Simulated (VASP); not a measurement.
Si3Ge:

```
Si Ge
1.0
     2.65079    0.00000    0.00000
    -1.32540    2.29565    0.00000
     0.00000    0.00000   10.91460
Si Ge
3 1
Cartesian
  0.0000 1.5304 8.3190
  0.0000 1.5304 2.5956
  1.3254 0.7652 0.0000
  1.3254 0.7652 5.4573
```

```yaml
Program: VASP 6.6.1
Task: relaxation of cell and atoms
Functional: PBE
Potentials_or_basis: VASP PAW PBE potentials, release 64 (Si, Ge_d)
Cutoff: 500 eV
k_mesh: 18 × 18 × 4
Occupations: gaussian, width 0.1 eV
Spin: no spin polarisation
```

At the start: pressure -0.4 GPa; volume 16.60 Å³/atom.

Question: Where does the relaxation end?

Answer: Over 15 steps the energy falls by 79.1 meV/atom and the volume is 15.82 Å³/atom (-4.7 %); space group P-6m2 (No. 187, to 0.1 Å) before and after.

Step by step:
```csv
step,energy change (eV),largest force (eV/Å),pressure (GPa),volume (Å³)
1,0.0000,0.1311,-0.42,66.42
2,-0.1441,0.0561,-1.40,65.93
3,-0.1985,0.1132,-1.64,65.57
4,-0.2908,0.1306,-1.59,64.70
5,-0.2491,0.1674,1.31,62.32
6,-0.2545,0.0663,0.77,62.66
7,-0.3106,0.1178,-0.83,63.76
8,-0.3101,0.1357,-0.91,63.84
9,-0.3130,0.0651,0.74,62.55
10,-0.3137,0.0892,0.23,62.94
11,-0.3150,0.0534,0.17,63.04
12,-0.3157,0.0282,0.00,63.25
13,-0.3158,0.0059,0.03,63.19
14,-0.3162,0.0074,-0.09,63.30
15,-0.3162,0.0056,-0.06,63.29
```

Final structure:
```
Si Ge
1.0
     2.80060    0.00000    0.00000
    -1.40030    2.42539    0.00000
     0.00000    0.00000    9.31732
Si Ge
3 1
Direct
  0.33333 0.66667 0.76779
  0.33333 0.66667 0.23221
  0.66667 0.33333 0.00000
  0.66667 0.33333 0.50000
```

Caveat: the highest band isn't always empty, so the run may have too few bands.

The PBE cell relaxation behind this (4 atoms in its input) took 21 min on one MPI rank of Intel Xeon Platinum 8375C (Ice Lake). Command: `mpirun -np 1 vasp_std > vasp.out`. The host was shared with other jobs, which can slow a run.

Follow-up:

The output of the VASP run above holds a warning:

```
Your highest band is occupied at some k-points! Unless you are
performing a calculation for an insulator or semiconductor, without
unoccupied bands, you have included TOO FEW BANDS!! Please increase
the parameter NBANDS in file INCAR to ensure that the highest band
is unoccupied at all k-points. It is always recommended to include
a few unoccupied bands to accelerate the convergence of
molecular-dynamics runs (even for insulators or semiconductors),
since the presence of unoccupied bands improves wavefunction
prediction and helps to suppress 'band-crossings'.
```

With 17 bands the highest one wasn't always empty. A run without an empty band can't tell whether further states should be occupied, and if they should, its results are off.

So the calculation was run again with this line in the INCAR, all else as before:

```
NBANDS = 24
```

The warning no longer appears.

|  | first run | second run |
| --- | --- | --- |
| relaxed volume per atom (Å³) | 15.82 | 15.81 |
| relaxed length of the first cell vector (Å) | 2.801 | 2.799 |
| relaxed length of the third cell vector (Å) | 9.317 | 9.318 |

Here the values hardly move, which could only be known by checking.

Both runs used VASP 6.6.1, the later one in a build with local bug fixes. The second took 13 min on one core of an Intel Xeon 6975P-C, on a shared host.
